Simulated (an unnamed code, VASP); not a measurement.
# CaO (Lime) in two plane-wave programs

Aim: how closely do two programs agree when they are given the same cell, functional and k mesh?

Main program and level: unnamed code; plane waves, with VASP 6.6.1 beside it; band structure at PBE.

## 1. Set-up

Symmetry: Fm-3m, No. 225, cubic system. The conventional cell has a = 4.813 Å, b = 4.813 Å, c = 4.813 Å, α = 90.00°, β = 90.00°, γ = 90.00°. Nearest to Ca lie 6 O at 2.41 Å. O has 6 Ca at 2.41 Å nearest. Farther neighbours and most contacts between anions are not listed.

As a file:

```cif
data_structure
_symmetry_space_group_name_H-M 'Fm-3m'
_symmetry_Int_Tables_number 225
_cell_length_a 4.8130
_cell_length_b 4.8130
_cell_length_c 4.8130
_cell_angle_alpha 90.000
_cell_angle_beta 90.000
_cell_angle_gamma 90.000
_cell_volume 111.49
loop_
_atom_site_label
_atom_site_type_symbol
_atom_site_symmetry_multiplicity
_atom_site_Wyckoff_symbol
_atom_site_fract_x
_atom_site_fract_y
_atom_site_fract_z
_atom_site_occupancy
Ca1 Ca 4 a 0.00000 0.00000 0.00000 1
O1 O 4 b 0.50000 0.00000 0.00000 1
```

## 2. VASP: band structure, PBE

The same path points are solved in both programs, so levels can be compared one by one.

Lines of VASP's logs that name or quote its potential files are left out.

INCAR

```
SYSTEM = CaO
PREC = Accurate
ENCUT = 440
EDIFF = 1E-08
NELM = 100
ISMEAR = 0
SIGMA = 0.01
LREAL = .FALSE.
ALGO = Normal
GGA = PE
NBANDS = 14
LORBIT = 11
LWAVE = .TRUE.
LCHARG = .FALSE.
KPAR = 8
```

POSCAR

```
CaO
1.0
    0.0000000000      2.4065000000      2.4065000000
    2.4065000000      0.0000000000      2.4065000000
    2.4065000000      2.4065000000      0.0000000000
Ca O
1 1
Direct
    0.0000000000      0.0000000000      0.0000000000
    0.5000000000      0.5000000000      0.5000000000
```

KPOINTS

```
Automatic mesh
0
Gamma
4 4 4
0 0 0
```

KPOINTS_OPT

```
Line mode
12
Line-mode
Reciprocal
  0.00000000   0.00000000   0.00000000 GAMMA
  0.50000000   0.00000000   0.50000000 X

  0.50000000   0.00000000   0.50000000 X
  0.50000000   0.25000000   0.75000000 W

  0.50000000   0.25000000   0.75000000 W
  0.37500000   0.37500000   0.75000000 K

  0.37500000   0.37500000   0.75000000 K
  0.00000000   0.00000000   0.00000000 GAMMA

  0.00000000   0.00000000   0.00000000 GAMMA
  0.50000000   0.50000000   0.50000000 L

  0.50000000   0.50000000   0.50000000 L
  0.62500000   0.25000000   0.62500000 U

  0.62500000   0.25000000   0.62500000 U
  0.50000000   0.25000000   0.75000000 W

  0.50000000   0.25000000   0.75000000 W
  0.50000000   0.50000000   0.50000000 L

  0.50000000   0.50000000   0.50000000 L
  0.37500000   0.37500000   0.75000000 K

  0.62500000   0.25000000   0.62500000 U
  0.50000000   0.00000000   0.50000000 X
```

Potentials, in the order of the species: Ca_sv_GW and O_GW (PBE family, release 64).

The run is started by

```sh
$ mpirun -np 8 vasp_std
```

Numbers of over 12 decimals in the logs are rounded to 6 here.

Output:

```text
[banner, memory and clock lines left out]
running    8 mpi-ranks, on    1 nodes
 distrk:  each k-point on    1 cores,    8 groups
 distr:  one band on    1 cores,    1 groups

 POSCAR found type information on POSCAR CaO
 POSCAR found :  2 types and       2 ions
|                                                                             |
|           W    W    AA    RRRRR   N    N  II  N    N   GGGG   !!!           |
|           W    W   A  A   R    R  NN   N  II  NN   N  G    G  !!!           |
|           W    W  A    A  R    R  N N  N  II  N N  N  G       !!!           |
|           W WW W  AAAAAA  RRRRR   N  N N  II  N  N N  G  GGG   !            |
|           WW  WW  A    A  R   R   N   NN  II  N   NN  G    G                |
|           W    W  A    A  R    R  N    N  II  N    N   GGGG   !!!           |
|                                                                             |
|     For optimal performance we recommend to set                             |
|       NCORE = 2 up to number-of-cores-per-socket                            |
|     NCORE specifies how many cores store one orbital (NPAR=cpu/NCORE).      |
|     This setting can greatly improve the performance of VASP for DFT.       |
|     The default, NCORE=1 might be grossly inefficient on modern             |
|     multi-core architectures or massively parallel machines. Do your [...]  |
|     Unfortunately you need to use the default for GW and RPA                |
|     calculations (for HF NCORE is supported but not extensively tested      |
|     yet).                                                                   |
|                                                                             |

 LDA part: xc-table for (Slater+PW92), standard interpolation
 POSCAR, INCAR and KPOINTS ok, starting setup
 FFT: planning ... GRIDC
 FFT: planning ... GRID_SOFT
 FFT: planning ... GRID
 WAVECAR not read
 entering main loop
       N       E                     dE             d eps       ncg     rms          rms(c)
DAV:   1     0.174948991198E+03    0.17495E+03   -0.71102E+03   224   0.107E+03
DAV:   2    -0.582529011536E+01   -0.18077E+03   -0.15968E+03   286   0.458E+02
DAV:   3    -0.214988242310E+02   -0.15674E+02   -0.15238E+02   364   0.139E+02
[... 9 lines left out ...]
DAV:  13    -0.177680601105E+02    0.27075E-06   -0.51562E-06   366   0.363E-02    0.223E-02
DAV:  14    -0.177680604296E+02   -0.31911E-06   -0.46139E-07   346   0.119E-02    0.329E-03
DAV:  15    -0.177680607387E+02   -0.30910E-06   -0.63739E-08   236   0.318E-03    0.381E-03
DAV:  16    -0.177680606720E+02    0.66691E-07   -0.30552E-09   172   0.102E-03    0.197E-03
DAV:  17    -0.177680606417E+02    0.30293E-07   -0.14152E-09   118   0.583E-04    0.989E-04
DAV:  18    -0.177680606112E+02    0.30531E-07   -0.19275E-09   130   0.585E-04    0.631E-05
DAV:  19    -0.177680606134E+02   -0.22135E-08   -0.68299E-10   118   0.534E-04
   1 F= -.17768061E+02 E0= -.17768061E+02  d E =-.329643E-39
 Start KPOINTS_OPT (optional k-point list driver)
k-point batch [1-8\120]
       N       E                     dE             ncg
DAV:   1     0.405168451820E+03   -0.83831E+03      224
DAV:   2    -0.996627292841E+03   -0.14018E+04      244
DAV:   3    -0.116462280786E+04   -0.16800E+03      402
DAV:   4    -0.116982338275E+04   -0.52006E+01      288
DAV:   5    -0.116985550443E+04   -0.32122E-01      294
DAV:   6    -0.116985667262E+04   -0.11682E-02      302
DAV:   7    -0.116985668053E+04   -0.79101E-05      306
DAV:   8    -0.116985668075E+04   -0.22076E-06      282
DAV:   9    -0.116985668075E+04   -0.20334E-08      228
[...]
k-point batch [113-120\120]
       N       E                     dE             ncg
DAV:   1     0.334624845443E+03   -0.46895E+04      224
DAV:   2    -0.103867774507E+04   -0.13733E+04      244
DAV:   3    -0.119147601505E+04   -0.15280E+03      386
DAV:   4    -0.119444884876E+04   -0.29728E+01      284
DAV:   5    -0.119451956170E+04   -0.70713E-01      314
DAV:   6    -0.119452165600E+04   -0.20943E-02      318
DAV:   7    -0.119452171086E+04   -0.54866E-04      308
DAV:   8    -0.119452171222E+04   -0.13626E-05      306
DAV:   9    -0.119452171225E+04   -0.27739E-07      308
DAV:  10    -0.119452171225E+04    0.16598E-09      196
 writing wavefunctions
```

OUTCAR, selected parts (step 2):

```text
ion  position               nearest neighbor table
   1  0.000  0.000  0.000-   2 2.41   2 2.41   2 2.41   2 2.41   2 2.41   2 2.41
   2  0.500  0.500  0.500-   1 2.41   1 2.41   1 2.41   1 2.41   1 2.41   1 2.41

  LATTYP: Found a face centered cubic cell.
 ALAT       =     4.8130000000

 Subroutine GETGRP returns: Found 48 space group operations
 (whereof 48 operations were pure point group operations)

The static configuration has the point symmetry O_h .

 Found      8 irreducible k-points:

   k-points           NKPTS =      8   k-points in BZ     NKDIM =      8   number of bands    NBANDS=     14

   dimension x,y,z NGX =    24 NGY =   24 NGZ =   24
   dimension x,y,z NGXF=    48 NGYF=   48 NGZF=   48

   ENCUT  =  440.0 eV  32.34 Ry    5.69 a.u.   5.82  5.82  5.82*2*pi/ulx,y,z

   NELECT =      16.0000    total number of electrons

 k-points in reciprocal lattice and weights: Automatic mesh
   0.00000000  0.00000000  0.00000000       0.016
   0.25000000  0.00000000  0.00000000       0.125
   0.50000000  0.00000000  0.00000000       0.062
   0.25000000  0.25000000  0.00000000       0.094
   0.50000000  0.25000000  0.00000000       0.375
  -0.25000000  0.25000000  0.00000000       0.188
   0.50000000  0.50000000  0.00000000       0.047
  -0.25000000  0.50000000  0.25000000       0.094

 average (electrostatic) potential at core
       1 -92.2588       2 -67.9904

 E-fermi :   4.6872

 k-point     1 :       0.0000    0.0000    0.0000
  band No.  band energies     occupation
    ...
      4     -13.8327      2.00000
      5     -10.9170      2.00000
      6       4.5962      2.00000
      7       4.5962      2.00000
      8       4.5962      2.00000
      9       9.2893      0.00000
     10      10.8145      0.00000
     11      10.8145      0.00000
     12      10.8145      0.00000
     13      12.3075      0.00000
    ...

 k-point     2 :       0.2500    0.0000    0.0000
  band No.  band energies     occupation
    ...
      4     -13.8602      2.00000
      5     -10.2654      2.00000
      6       3.0737      2.00000
      7       3.9443      2.00000
      8       3.9443      2.00000
      9      10.8366      0.00000
     10      11.4207      0.00000
     11      11.7621      0.00000
     12      11.7621      0.00000
     13      13.5468      0.00000
    ...

 k-point     3 :       0.5000    0.0000    0.0000
  band No.  band energies     occupation
    ...
      4     -13.8868      2.00000
      5      -9.7521      2.00000
      6       1.9801      2.00000
      7       3.4107      2.00000
      8       3.4107      2.00000
      9      11.6303      0.00000
     10      12.9247      0.00000
     11      12.9247      0.00000
     12      13.0424      0.00000
     13      14.9784      0.00000
    ...

  Total       -0.2938309     -0.2938309     -0.2938309     -0.0000000      0.0000000     -0.0000000
  in kB      -16.8896450    -16.8896450    -16.8896450     -0.0000000      0.0000000     -0.0000000
  external PRESSURE =     -16.8896450 kB  Pullay stress =       0.0000000 kB

  energy-cutoff  :      440.00
  volume of cell :       27.87
      direct lattice vectors                 reciprocal lattice vectors
     0.000000000  2.406500000  2.406500000    -0.207770621  0.207770621  0.207770621
     2.406500000  0.000000000  2.406500000     0.207770621 -0.207770621  0.207770621
     2.406500000  2.406500000  0.000000000     0.207770621  0.207770621 -0.207770621

 POSITION                                       TOTAL-FORCE (eV/Angst)
 -----------------------------------------------------------------------------------
      0.00000      0.00000      0.00000         0.000000      0.000000     -0.000000
      2.40650      2.40650      2.40650        -0.000000     -0.000000      0.000000
 -----------------------------------------------------------------------------------
    total drift:                                0.000000     -0.000000     -0.000000

  FREE ENERGIE OF THE ION-ELECTRON SYSTEM (eV)
  ---------------------------------------------------
  free  energy   TOTEN  =       -17.7680606134 eV

  energy  without entropy=      -17.7680606134  energy(sigma->0) =      -17.76806061

 total charge
# of ion       s       p       d       tot
------------------------------------------
    1        2.214   5.928   0.330   8.473
    2        1.533   3.414   0.000   4.947
--------------------------------------------------
tot          3.748   9.342   0.330  13.420

[... 3 further parts left out ...]
```

The run ends at a pressure of -1.69 GPa.

## 3. The unnamed code: band structure, PBE

The unnamed code runs on its default PAW (the set named soft_2) files.

The same cell, functional, mesh and smearing now go to the unnamed code, which takes its cutoff from its data sets.

input.yaml

```yaml
crystal:
  lattice:
    - [0.0, 2.4065, 2.4065]
    - [2.4065, 0.0, 2.4065]
    - [2.4065, 2.4065, 0.0]
  atoms:
    - { symbol: Ca, position: [0.0, 0.0, 0.0] }
    - { symbol: O, position: [0.5, 0.5, 0.5] }
hamiltonian:
  xc: pbe
  pseudopotentials: { kind: paw }
kpoints:
  mp_grid: { grid: [4, 4, 4] }
  band_path:
    path:
      - [0.0, 0.0, 0.0]
      - [0.18182, 0.0, 0.18182]
      - [0.36364, 0.0, 0.36364]
      - [0.5, 0.0, 0.5]
      - [0.5, 0.09091, 0.59091]
      - [0.5, 0.18182, 0.68182]
      - [0.5, 0.25, 0.75]
      - [0.45455, 0.29545, 0.75]
      - [0.40909, 0.34091, 0.75]
      - [0.375, 0.375, 0.75]
      - [0.20455, 0.20455, 0.40909]
      - [0.06818, 0.06818, 0.13636]
      - [0.04545, 0.04545, 0.04545]
      - [0.22727, 0.22727, 0.22727]
      - [0.40909, 0.40909, 0.40909]
      - [0.51136, 0.47727, 0.51136]
      - [0.55682, 0.38636, 0.55682]
      - [0.60227, 0.29545, 0.60227]
      - [0.61364, 0.25, 0.63636]
      - [0.56818, 0.25, 0.68182]
      - [0.51136, 0.25, 0.73864]
      - [0.5, 0.29545, 0.70455]
      - [0.5, 0.38636, 0.61364]
      - [0.5, 0.47727, 0.52273]
      - [0.47727, 0.47727, 0.54545]
      - [0.43182, 0.43182, 0.63636]
      - [0.38636, 0.38636, 0.72727]
      - [0.60227, 0.20455, 0.60227]
      - [0.55682, 0.11364, 0.55682]
      - [0.5, 0.0, 0.5]
    npoints: 1
scf:
  occupations: { method: gaussian, width: 0.01 }
  n_extra_bands: 7
output:
  forces: true
  stress: true
  eigenvalues: true
```

The run is started by

```sh
$ dft run input.yaml --threads 2 --pin off --max-ram 4608MiB --backend cpu --events-out ev --progress --plain --runs-dir out
```

Output:

```text
scf.n_extra_bands = 7 over 8 filled bands (N_el = 16.0): the run solves 15 bands
Engine: dft, aarch64-unknown-linux-gnu
Pseudopotentials: kind: paw
Pseudopotential: Ca, paw, valence charge 10, recommended cutoff 420 eV (normal), Ca.paw
Pseudopotential: O, paw, valence charge 6, recommended cutoff 420 eV (normal), O.paw
Functional definition: PBE
  parameter kappa = 0.804
  parameter beta = 0.066725
  exchange = pbe_x(kappa = kappa, mu = beta*pi^2/3)
  correlation = pbe_c(beta = beta)
Crystal: 2 atoms, lattice volume = 27.873 Å³
Basis set: ecut = 420 eV, 537 PW (Γ), exchange–correlation on 48×48×48 points (8 copies of the dense FFT grid, shifted against one another)
Bands: 15, of which v1, the nominal top of the filled ones, is band 8 counted from 1 (7 counted from 0)
Symmetry: 48 space group operations
Space group: Fm-3m (ITA 225), of the structure as read, at distance tolerance 3.0e-5 Å
k-points: 8 of 64
Non-local potential: Ca, projectors of the file, l = 0: 3, l = 1: 2, l = 2: 2
Non-local potential: O, projectors of the file, l = 0: 2, l = 1: 2, l = 2: 1
PAW form: soft (Blöchl's): semilocal exchange-correlation on the pseudo side does not see the compensation charge
PAW one-centre angular grid: Ca, 110 points (default); XC on 64 Gauss nodes
PAW one-centre angular grid: O, 110 points (default); XC on 64 Gauss nodes
Initial density: superposition of atomic densities (neutral atoms: chi_scale 0, normalization atom), corrected by the library's trained network
Initial wavefunctions: pseudopotential atomic-orbital guess
Functional: x = pbe(κ = 0.804, μ = 0.219515), c = pbe(β = 0.066725)
SCF iter   1: F=—  HF=-2387.717176 eV  |F-HF|=—  |Δ(HF+E_count)|=         —  Δρ=9.02e-4  dr2=1.73e-4  ethr=1.77e-3  ⟨swp⟩=6.8  Hψ=758  notcnv=0
preconditioner: auto → none  [insulator: Δε(μ)=3.655 eV  Ē_g=19.972 eV  σ=0.010 eV  W_gap=1.00  n_scr=8 (ndim 8)  ℏωp=26.3 eV  f_vac=0.000  D(μ)=0.00/eV (n_scr^D=0)  ε∞_Penn≈2.7]
SCF iter   2: F=—  HF=-2387.717145 eV  |F-HF|=—  |Δ(HF+E_count)|=   3.12e-5  Δρ=3.89e-4  dr2=2.86e-5  ethr=1.08e-6  ⟨swp⟩=2.1  Hψ=295  notcnv=0  defer=9
SCF iter   3: F=—  HF=-2387.717193 eV  |F-HF|=—  |Δ(HF+E_count)|=   4.82e-5  Δρ=2.04e-4  dr2=6.27e-6  ethr=1.79e-7  ⟨swp⟩=1.1  Hψ=113  notcnv=0  defer=9
SCF iter   4: F=—  HF=-2387.717221 eV  |F-HF|=—  |Δ(HF+E_count)|=   2.80e-5  Δρ=3.30e-5  dr2=1.89e-7  ethr=3.92e-8  ⟨swp⟩=2.0  Hψ=138  notcnv=0  defer=9
iter 5 did not close the SCF: its close was put off for the readings that it lacked (scf_convergence_deferred on its scf_iter line)
SCF iter   5: F=-2387.717221 eV  HF=-2387.717221 eV  |F-HF|=7.73e-8  |Δ(HF+E_count)|=   9.48e-8  Δρ=1.86e-5  dr2=9.14e-8  ethr=1.18e-9  ⟨swp⟩=2.0  Hψ=142  notcnv=0  defer=9
SCF iter   6: F=-2387.717221 eV  HF=-2387.717221 eV  |F-HF|=1.31e-8  |Δ(HF+E_count)|=   1.64e-8  Δρ=7.71e-6  dr2=1.57e-8  ethr=5.71e-10  ⟨swp⟩=5.6  Hψ=437  notcnv=0
SCF 1 converged in 6 iterations: F = -2387.717221 eV  dr2 = 1.57e-8
  greatest PAW one-centre occupation: 0.995 electrons in one spin orbital (limit 2), on the Ca atom at site 0 (counted from 0), in its partial waves of l = 0
NSCF: frozen V_eff on 30 k-points
SCF converged after 6 iterations
Free energy (F): -2387.717221 eV
Harris-Foulkes:  -2387.717221 eV  (|F-HF|=1.31e-8)
Internal energy: -2387.717221 eV  (E = F + TS)
E sigma→0 (E₀):  -2387.717221 eV
Fermi energy:    9.480433 eV
--- Per-component energies (eV) ---
  E_band       = -101.701609
  E_kinetic    = 456.107395
  E_local      = -893.788194  (includes V_loc(G=0)·N_el)
  E_nonlocal   = 111.476170
  E_hartree    = 296.445180
  E_xc         = -213.283926
  E_vxc        = -268.340445  (∫ρ·V_xc dr)
  E_paw        = -1016.296380  (= ΣΔE_a)
  E_vpaw       = -100.047317  (= ΣTr[D̂ρ^β])
  E_aug_tail   = 0.002431  (compensation charges beyond the density's cutoff)
  E_ewald      = -1128.379897
  E_smearing   = -0.000000  (= −TS)
  E_closure    = 0.000000  (closes the sum)
  Σ components = -2387.717221   (vs F -2387.717221, Δ=0.00e0)
--- Forces (eV/Å), atoms counted from 1 ---
  atom   1  Ca    -0.00000000     0.00000000     0.00000000
  atom   2  O      0.00000000    -0.00000000    -0.00000000
  max |Σ_I F_I| component: 1.49e-29 eV/Å
--- Stress (GPa, compression-positive) ---
        1.237338      -0.000000      -0.000000
        0.000000       1.237338      -0.000000
        0.000000      -0.000000       1.237338
  P = ⅓ Tr σ = 1.2373 GPa (12.373 kbar)
--- Band table (eV; the first three rows and the last of 8) ---
  k-point 0: bands = [... 4 lower, -7.8525, 7.6558, 7.6558, 7.6558, 12.3489, 13.8758, 13.8758, 13.8758, ... 3 higher]
  k-point 1: bands = [... 4 lower, -7.1998, 6.1332, 7.0048, 7.0048, 13.8993, 14.4874, 14.8227, 14.8227, ... 3 higher]
  k-point 2: bands = [... 4 lower, -6.6852, 5.0383, 6.4715, 6.4715, 14.6892, 15.9844, 15.9844, 16.1264, ... 3 higher]
  k-point 7: bands = [... 4 lower, -7.2406, 6.3840, 6.6000, 6.6000, 13.9592, 13.9592, 16.0106, 17.1610, ... 3 higher]
```

It took 0.86 s on 2 threads of Arm Neoverse N1, shared host; peak memory 0.25 GiB; 1.2 s of CPU time.

Reading the cycles: dr2 is the Hartree energy of the density residual (eV), the measure of convergence; HF is the Harris–Foulkes estimate of the energy, which meets the free energy F at convergence.

## 4. Comparison

Known differences besides the potentials themselves: the cutoff is 420 eV in the unnamed code and 440 eV in VASP; VASP leaves aspherical gradient terms in its spheres out (LASPH is not set), the unnamed code keeps them. Total energies have different zeros and are not compared.

The two programs side by side:

```tsv
quantity	unnamed code	VASP	difference
gap over the path points (eV)	3.649	3.647	+0.002
```

Levels at points of the path, from each program's valence-band top (eV; 3 filled, then empty):

```tsv
k (reciprocal lattice)	unnamed code	VASP
0.000 0.000 0.000	0.00 0.00 0.00 4.69 6.22 6.22	0.00 0.00 0.00 4.69 6.22 6.22
0.182 0.000 0.182	-1.31 -0.21 -0.21 5.25 5.96 7.32	-1.31 -0.21 -0.21 5.25 5.96 7.32
0.364 0.000 0.364	-1.61 -0.37 -0.37 3.98 7.56 8.64	-1.62 -0.37 -0.37 3.98 7.56 8.64
0.500 0.000 0.500	-1.30 -0.37 -0.37 3.65 8.01 8.87	-1.31 -0.38 -0.38 3.65 8.01 8.87
0.500 0.091 0.591	-1.28 -0.66 -0.54 4.11 8.17 8.76	-1.29 -0.66 -0.55 4.11 8.17 8.75
0.500 0.182 0.682	-1.19 -1.13 -0.86 5.24 7.41 8.32	-1.20 -1.13 -0.87 5.24 7.41 8.32
0.500 0.250 0.750	-1.27 -1.06 -1.06 6.30 6.30 8.36	-1.27 -1.07 -1.07 6.30 6.30 8.35
0.455 0.295 0.750	-1.29 -1.15 -0.92 5.65 7.05 8.39	-1.30 -1.16 -0.93 5.65 7.05 8.39
0.409 0.341 0.750	-1.32 -1.20 -0.81 5.23 7.73 8.49	-1.32 -1.21 -0.81 5.23 7.73 8.49
0.375 0.375 0.750	-1.33 -1.21 -0.78 5.13 7.97 8.53	-1.33 -1.22 -0.78 5.13 7.97 8.53
```

Among the levels compared at these points, filled levels agree within 12 meV and empty ones within 9 meV. Not compared: the pressure (VASP's GW data sets at this cutoff don't carry it).

## 5. Other set-ups

Further runs change the set-up of one program: the unnamed code's method, potentials or start, or VASP's data sets, cutoff or form of LDA. The table gives the unnamed code less VASP for each quantity, since a change that brings one quantity closer may part another.

```tsv
run	gap over the path points (eV)
as above	0.0023
The unnamed code's all-electron LAPW method	-1.0e-3
The unnamed code's larger PAW set (cutoff 900 eV)	-1.0e-3
norm-conserving potentials (cutoff 1240 eV)	-0.0029
```

Wall times of the further runs, in the table's order: the unnamed code 4.2 s, the unnamed code 2.2 s and the unnamed code 2.1 s, on 2 threads of Arm Neoverse N1, shared host.

## 6. Results

```
difference in gap over the path points (band structure, PBE) : 0.0023 eV
```

**Reading.** The difference in gap over the path points is 0.0023 eV (band structure, PBE), within the 0.08 eV picked in this series as the mark of a large difference. Band structure, PBE, the unnamed code's all-electron LAPW method: the difference in gap over the path points goes from 0.0023 to -1.0e-3 eV. Band structure, PBE, the unnamed code's larger PAW set (cutoff 900 eV): the difference in gap over the path points goes from 0.0023 to -1.0e-3 eV. Band structure, PBE, norm-conserving potentials (cutoff 1240 eV): the difference in gap over the path points goes from 0.0023 to -0.0029 eV. How closely two codes agree says nothing of how well the functional describes the real material.

## A fault in the set-up: too low a cutoff for the pressure

VASP's single point in step 2 has ENCUT = 440 eV. The stress converges more slowly with the cutoff than energy differences do. VASP takes it at a fixed set of plane waves, and what an incomplete set leaves out, the Pulay stress, makes the pressure too low and a relaxed cell too small. VASP doesn't warn of that.

Below, "first run" is VASP's single point in step 2. The reruns raise the cutoff. Changes from the first run's INCAR to the rerun's:

```diff
-ENCUT = 440
+ENCUT = 700
```

The runs side by side:

| run | ENCUT (eV) | pressure (GPa) | gap (eV) |
| --- | --- | --- | --- |
| first run | 440 | -1.69 | 3.647 |
| the same again | 440 | -1.69 | 3.647 |
| test | 570 | 0.84 | 3.654 |
| rerun | 700 | 0.81 | 3.653 |

The last two rows agree within 0.002 eV and 0.04 GPa, so the tabulated values have converged to about that. The first run was on 8 MPI ranks of Intel Xeon Platinum 8559C (Emerald Rapids), shared host. The later ones used another build of VASP 6.6.1, on AMD EPYC (Zen 3 and Zen 4) in virtual machines on shared hosts, so their times compare only roughly.

The pressure goes from -1.69 to 0.81 GPa. This run's gap moves by 6.2 meV. The new pressure replaces the first one wherever that is printed or used.

[Lines on the potential files, build, host, timing and source positions are cut from VASP's logs without a mark.]

[Logs are printed without paths, hosts, clocks, repeated set-up lines and the standing remarks that a program may print on its own settings, such as how far it seeks lower states.]

[Hosts, paths, dates, database ids (printed as entryN), source tags and the programs' standing remarks are cut or masked in the printed files.]
